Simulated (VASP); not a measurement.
# Sc3C (Pm-3m) in VASP: further runs, part 2 of 2

VASP 6.6.1. Earlier steps stand in the parts before.

## (3) Single point, PBE

This run uses another cell than the first one, of 16.17 Å³/atom.

The input, INCAR:

```
PREC = Accurate ; ENCUT = 520
EDIFF = 1E-6 ; ISMEAR = 0
SIGMA = 0.1 ; LREAL = F
LASPH = T ; NELM = 80
ALGO = Normal ; ISIF = 2
LWAVE = F ; LCHARG = F
GGA = PE ; NBANDS = 26
```

The input, KPOINTS:

```
Automatic mesh
0
Gamma
  12 12 12
```

The input, POSCAR:

```
Sc3C
1.0
    4.0137101462      0.0000000000      0.0000000000
    0.0000000000      4.0137101462      0.0000000000
    0.0000000000      0.0000000000      4.0137101462
Sc C
3 1
Direct
    0.0000000000      0.5000000000      0.5000000000
    0.5000000000      0.0000000000      0.5000000000
    0.5000000000      0.5000000000      0.0000000000
    0.0000000000      0.0000000000      0.0000000000
```

Potentials or basis: VASP PAW PBE potentials, release 64 (Sc_sv, C).

On the command line:

```
$ cat potpaw_PBE.64/Sc_sv/POTCAR potpaw_PBE.64/C/POTCAR > POTCAR
$ mpirun -np 1 vasp_std > vasp.out
```

OUTCAR:

```text
PREC = Accurate
   ENCUT = 520
   EDIFF = 1E-6
   ISMEAR = 0
   LREAL = F
   LASPH = T
   NELM = 80
   ISIF = 2
   GGA = PE

 ion  position               nearest neighbor table
   1  0.000  0.500  0.500-   2 2.84   3 2.84   3 2.84   2 2.84   2 2.84   3 2.84   3 2.84   2 2.84

   2  0.500  0.000  0.500-   1 2.84   3 2.84   3 2.84   1 2.84   3 2.84   3 2.84   1 2.84   1 2.84

   3  0.500  0.500  0.000-   1 2.84   2 2.84   1 2.84   2 2.84   2 2.84   2 2.84   1 2.84   1 2.84

   4  0.000  0.000  0.000-

  LATTYP: Found a simple cubic cell.
 ALAT       =     4.0137101462

  Lattice vectors:

 A1 = (   4.0137101462,   0.0000000000,   0.0000000000)
 A2 = (   0.0000000000,   4.0137101462,   0.0000000000)
 A3 = (   0.0000000000,   0.0000000000,   4.0137101462)

Analysis of symmetry for initial positions (statically):
=====================================================================
 Subroutine PRICEL returns:
 Original cell was already a primitive cell.

[... 167 lines left out ...]
  ---------------------------------------------------
  ext. energy  EPLUGINS =         0.00000000
  ---------------------------------------------------
  free energy    TOTEN  =       -25.42543203 eV

  energy without entropy =      -25.39876579  energy(sigma->0) =      -25.41209891

 E-fermi :   5.6312     XC(G=0): -11.0825

 val. band max:        5.6245765593   @ k =   0.3333   0.3333   0.0000
 cond. band min:       5.6358517433   @ k =   0.2500   0.2500   0.0000
 fundamental gap:      0.0112751840
 Fermi energy:         5.6312398330

 k-point     1 :       0.0000    0.0000    0.0000
  band No.  band energies     occupation
      1     -43.5933      2.00000
      2     -43.2843      2.00000
      3     -43.2843      2.00000
      4     -22.6094      2.00000
      5     -22.6094      2.00000
      6     -22.6094      2.00000
[... 685 lines left out ...]
     25       8.4708      0.00000
     26       8.7885      0.00000

 [... further k-points ...]
[... 5 lines left out ...]
  --------------------------------------------------------------------------------------
  -------------------------------------------------------------------------------------
  Total        0.0914511      0.0914511      0.0914511     -0.0000000     -0.0000000      0.0000000
  in kB        2.2660080      2.2660080      2.2660080     -0.0000000     -0.0000000      0.0000000
  external PRESSURE =       2.2660080 kB  Pullay stress =       0.0000000 kB

 VOLUME and BASIS-vectors are now :
 -----------------------------------------------------------------------------
  energy-cutoff  :      520.00
  volume of cell :       64.66
      direct lattice vectors                 reciprocal lattice vectors
     4.013710146  0.000000000  0.000000000     0.249146043  0.000000000  0.000000000
     0.000000000  4.013710146  0.000000000     0.000000000  0.249146043  0.000000000
     0.000000000  0.000000000  4.013710146     0.000000000  0.000000000  0.249146043

 POSITION                                       TOTAL-FORCE (eV/Angst)
 -----------------------------------------------------------------------------------
      0.00000      2.00686      2.00686         0.000000      0.000000      0.000000
      2.00686      0.00000      2.00686         0.000000      0.000000      0.000000
      2.00686      2.00686      0.00000         0.000000      0.000000      0.000000
      0.00000      0.00000      0.00000         0.000000      0.000000      0.000000
 -----------------------------------------------------------------------------------
    total drift:                                0.000000      0.000000     -0.000000

  FREE ENERGIE OF THE ION-ELECTRON SYSTEM (eV)
  ---------------------------------------------------
  free  energy   TOTEN  =       -25.4254320310 eV

  energy  without entropy=      -25.3987657900  energy(sigma->0) =      -25.41209891
```

OSZICAR:

```text
N       E                     dE             d eps       ncg     rms          rms(c)
DAV:   1     0.654437297240E+03    0.65444E+03   -0.17185E+04  4392   0.157E+03
DAV:   2     0.225763731077E+02   -0.63186E+03   -0.62267E+03  5584   0.669E+02
DAV:   3    -0.261315305719E+02   -0.48708E+02   -0.47586E+02  7054   0.231E+02
DAV:   4    -0.285809323468E+02   -0.24494E+01   -0.23360E+01  7302   0.431E+01
DAV:   5    -0.286470291645E+02   -0.66097E-01   -0.65908E-01  7296   0.815E+00    0.139E+01
DAV:   6    -0.259693552395E+02    0.26777E+01   -0.21356E+01  7078   0.280E+01    0.590E+00
DAV:   7    -0.255017599612E+02    0.46760E+00   -0.18569E+00  7804   0.833E+00    0.325E+00
DAV:   8    -0.254350710997E+02    0.66689E-01   -0.51411E-01  6710   0.549E+00    0.653E-01
DAV:   9    -0.254259286739E+02    0.91424E-02   -0.58250E-02  7720   0.148E+00    0.314E-01
DAV:  10    -0.254254057291E+02    0.52294E-03   -0.41402E-03  7214   0.630E-01    0.744E-02
DAV:  11    -0.254254407231E+02   -0.34994E-04   -0.62648E-04  7280   0.142E-01    0.295E-02
DAV:  12    -0.254254343685E+02    0.63546E-05   -0.50390E-05  7534   0.502E-02    0.102E-02
DAV:  13    -0.254254325775E+02    0.17910E-05   -0.58905E-06  6022   0.183E-02    0.423E-03
DAV:  14    -0.254254320310E+02    0.54654E-06   -0.34613E-06  5360   0.954E-03
   1 F= -.25425432E+02 E0= -.25412099E+02  d E =-.266662E-01
```

Run time: 4 min. Hardware: 1 thread of Intel Xeon 8259CL, shared host; peak memory 0.25 GiB.

What came out:

```
Free energy            : -25.4254 eV
Pressure               : 0.2 GPa
Band gap on the k mesh : zero (an odd number of electrons rules out a gap without spin polarisation)
```

Levels at points of the mesh, in eV from the Fermi level:
| k point | band 15 | band 16 | band 17 | band 18 | band 19 | band 20 | band 21 | band 22 | band 23 | band 24 |
| --- | --- | --- | --- | --- | --- | --- | --- | --- | --- | --- |
| (0.00, 0.00, 0.00) | -1.13 | -1.13 | -0.99 | -0.99 | -0.99 | -0.82 | -0.82 | -0.82 | 1.37 | 3.03 |
| (0.50, 0.00, 0.00) | -2.11 | -2.09 | -2.09 | -0.30 | 0.45 | 1.26 | 1.26 | 1.50 | 2.13 | 2.15 |
| (0.50, 0.50, 0.00) | -3.47 | -2.45 | -0.99 | 0.20 | 0.20 | 0.22 | 1.47 | 1.47 | 2.50 | 2.50 |
| (0.50, 0.50, 0.50) | -2.15 | -2.15 | -1.54 | -1.54 | -1.54 | 1.46 | 1.46 | 1.46 | 1.59 | 1.85 |

## (4) Relaxation of cell and atoms, PBE

The input, INCAR:

```
PREC = Accurate
ENCUT = 600
EDIFF = 1E-6
ISMEAR = 0
SIGMA = 0.1
LREAL = False
LASPH = True
NELM = 60
ALGO = Normal
ISIF = 3
LWAVE = False
LCHARG = False
GGA = PE
IBRION = 2
NSW = 100
EDIFFG = -0.01
```

KPOINTS is that of step 3.

The input, POSCAR:

```
Sc3C
1.0
    4.0001878070      0.0000000000      0.0000000000
    0.0000000000      4.0001878070      0.0000000000
    0.0000000000      0.0000000000      4.0001878070
Sc C
3 1
Direct
    0.0000000000      0.5000000000      0.5000000000
    0.5000000000      0.0000000000      0.5000000000
    0.5000000000      0.5000000000      0.0000000000
    0.0000000000      0.0000000000      0.0000000000
```

Potentials or basis: VASP PAW PBE potentials, release 64 (Sc_sv, C).

On the command line:

```
$ cat potpaw_PBE.64/Sc_sv/POTCAR potpaw_PBE.64/C/POTCAR > POTCAR
$ mpirun -np 1 vasp_std > vasp.out
```

OUTCAR:

```text
PREC = Accurate
   ENCUT = 600
   EDIFF = 1E-6
   ISMEAR = 0
   LREAL = False
   LASPH = True
   NELM = 60
   ISIF = 3
   GGA = PE
   IBRION = 2
   NSW = 100
   EDIFFG = -0.01

 ion  position               nearest neighbor table
   1  0.000  0.500  0.500-   2 2.83   3 2.83   3 2.83   2 2.83   2 2.83   3 2.83   3 2.83   2 2.83

   2  0.500  0.000  0.500-   1 2.83   3 2.83   3 2.83   1 2.83   3 2.83   3 2.83   1 2.83   1 2.83

   3  0.500  0.500  0.000-   1 2.83   2 2.83   1 2.83   2 2.83   2 2.83   2 2.83   1 2.83   1 2.83

   4  0.000  0.000  0.000-

[... 850 lines left out ...]
  --------------------------------------------------------------------------------------
  -------------------------------------------------------------------------------------
  Total       -0.0348073     -0.0348073     -0.0348073     -0.0000000     -0.0000000     -0.0000000
  in kB       -0.8585231     -0.8585231     -0.8585231     -0.0000000     -0.0000000     -0.0000000
  external PRESSURE =      -0.8585231 kB  Pullay stress =       0.0000000 kB

 VOLUME and BASIS-vectors are now :
 -----------------------------------------------------------------------------
  energy-cutoff  :      600.00
  volume of cell :       64.96
      direct lattice vectors                 reciprocal lattice vectors
     4.019849306 -0.000000000  0.000000000     0.248765544  0.000000000  0.000000000
    -0.000000000  4.019849306  0.000000000     0.000000000  0.248765544  0.000000000
    -0.000000000 -0.000000000  4.019849306    -0.000000000 -0.000000000  0.248765544

 POSITION                                       TOTAL-FORCE (eV/Angst)
 -----------------------------------------------------------------------------------
     -0.00000      2.00992      2.00992         0.000000     -0.000000      0.000000
      2.00992     -0.00000      2.00992        -0.000000      0.000000      0.000000
      2.00992      2.00992      0.00000        -0.000000     -0.000000      0.000000
      0.00000      0.00000      0.00000        -0.000000     -0.000000      0.000000
 -----------------------------------------------------------------------------------
    total drift:                                0.000000     -0.000000     -0.000000

  FREE ENERGIE OF THE ION-ELECTRON SYSTEM (eV)
  ---------------------------------------------------
  free  energy   TOTEN  =       -25.4264908777 eV

  energy  without entropy=      -25.3996021801  energy(sigma->0) =      -25.41304653

 reached required accuracy - stopping structural energy minimisation
```

OSZICAR:

```text
N       E                     dE             d eps       ncg     rms          rms(c)
DAV:   1     0.735769153675E+03    0.73577E+03   -0.18844E+04  3712   0.207E+03
[... 15 lines left out ...]
DAV:   1    -0.254896764527E+02   -0.65943E-01   -0.20734E+00  3714   0.198E+01    0.196E+00
DAV:   2    -0.254344114738E+02    0.55265E-01   -0.18277E-01  5540   0.599E+00    0.582E-01
DAV:   3    -0.254267148112E+02    0.76967E-02   -0.26959E-02  5028   0.167E+00    0.250E-01
DAV:   4    -0.254265047107E+02    0.21010E-03   -0.13629E-03  6012   0.471E-01    0.169E-01
DAV:   5    -0.254264912136E+02    0.13497E-04   -0.25122E-04  5166   0.154E-01    0.160E-02
DAV:   6    -0.254264884492E+02    0.27644E-05   -0.52622E-05  5430   0.504E-02    0.441E-03
DAV:   7    -0.254264910405E+02   -0.25913E-05   -0.30942E-06  3586   0.197E-02    0.155E-03
DAV:   8    -0.254264908777E+02    0.16278E-06   -0.24101E-07  2190   0.975E-03
   2 F= -.25426491E+02 E0= -.25413047E+02  d E =-.275789E-02
```

It took 4.3 min on 1 thread of Intel Xeon 8259CL, shared host; peak memory 0.27 GiB.

What came out:

```yaml
Free_energy: -25.4265 eV
Relaxed_volume: 16.24 Å³/atom
Relaxed_cell: a = 4.020 Å, b = 4.020 Å, c = 4.020 Å, α = 90.00°, β = 90.00°, γ = 90.00°
Space_group_after_relaxing_to_0.1_Å: Pm-3m (No. 221)
Energy_gained_by_relaxing: 0.7 meV/atom
Ionic_steps: 2
Pressure_after_relaxing: -0.1 GPa
```

The path:
```
step  energy change (eV)  largest force (eV/Å)  pressure (GPa)  volume (Å³)
   1              0.0000                0.0000            1.02        64.01
   2             -0.0028                0.0000           -0.09        64.96
```

Final structure:
```cif
data_structure
_symmetry_space_group_name_H-M 'P 1'
_symmetry_Int_Tables_number 1
_cell_length_a 4.0198
_cell_length_b 4.0198
_cell_length_c 4.0198
_cell_angle_alpha 90.000
_cell_angle_beta 90.000
_cell_angle_gamma 90.000
_cell_volume 64.96
loop_
_atom_site_label
_atom_site_type_symbol
_atom_site_fract_x
_atom_site_fract_y
_atom_site_fract_z
_atom_site_occupancy
Sc1 Sc 0.00000 0.50000 0.50000 1
Sc2 Sc 0.50000 0.00000 0.50000 1
Sc3 Sc 0.50000 0.50000 0.00000 1
C1 C 0.00000 0.00000 0.00000 1
```

Caveat: the highest band isn't always empty, so the run may have too few bands.

## (5) Overview

```csv
task,cell,k mesh,cutoff (eV),gap on the mesh (eV),pressure (GPa)
single point,"a = 4.000 Å, 4 atoms",4 × 4 × 4,520,none,1.7
single point,"a = 4.014 Å, 4 atoms",12 × 12 × 12,520,none,0.2
relaxation of cell and atoms,"relaxed from a = 4.000 Å, 4 atoms",12 × 12 × 12,600,-,-0.1
```

Alike in all rows: level PBE; potentials or basis VASP PAW PBE potentials, release 64 (Sc_sv, C); no spin polarisation; smearing gaussian 0.1 eV.

Caveats: some runs use coarse meshes; the highest band isn't always empty, so the run may have too few bands (at least some runs).

Absolute energies hang on the potentials; compare differences alone.

The gap in the log of VASP goes by the Fermi energy; the results here count the filled bands.

Refining the calculation:

The output of one of the VASP runs behind these results (Sc3C, PBE, 12×12×12 mesh) holds a warning:

```
Your highest band is occupied at some k-points! Unless you are
performing a calculation for an insulator or semiconductor, without
unoccupied bands, you have included TOO FEW BANDS!! Please increase
the parameter NBANDS in file INCAR to ensure that the highest band
is unoccupied at all k-points. It is always recommended to include
a few unoccupied bands to accelerate the convergence of
molecular-dynamics runs (even for insulators or semiconductors),
since the presence of unoccupied bands improves wavefunction
prediction and helps to suppress 'band-crossings'.
```

With 22 bands the highest one wasn't always empty. A run without an empty band can't tell whether further states should be occupied, and if they should, its results are off.

The run was repeated with this line in the INCAR, all else as before:

```
NBANDS = 31
```

The warning no longer appears.

|  | first run | second run |
| --- | --- | --- |
| energy per atom, σ → 0 (eV) | -6.3533 | -6.3533 |
| relaxed volume per atom (Å³) | 16.24 | 16.22 |
| relaxed length of the first cell vector (Å) | 4.020 | 4.018 |

Here the values hardly move, which could only be known by checking.

Both runs used VASP 6.6.1, the later one in a build with local bug fixes. The second took 224 s on one core of an Intel Xeon 6975P-C, on a shared host.
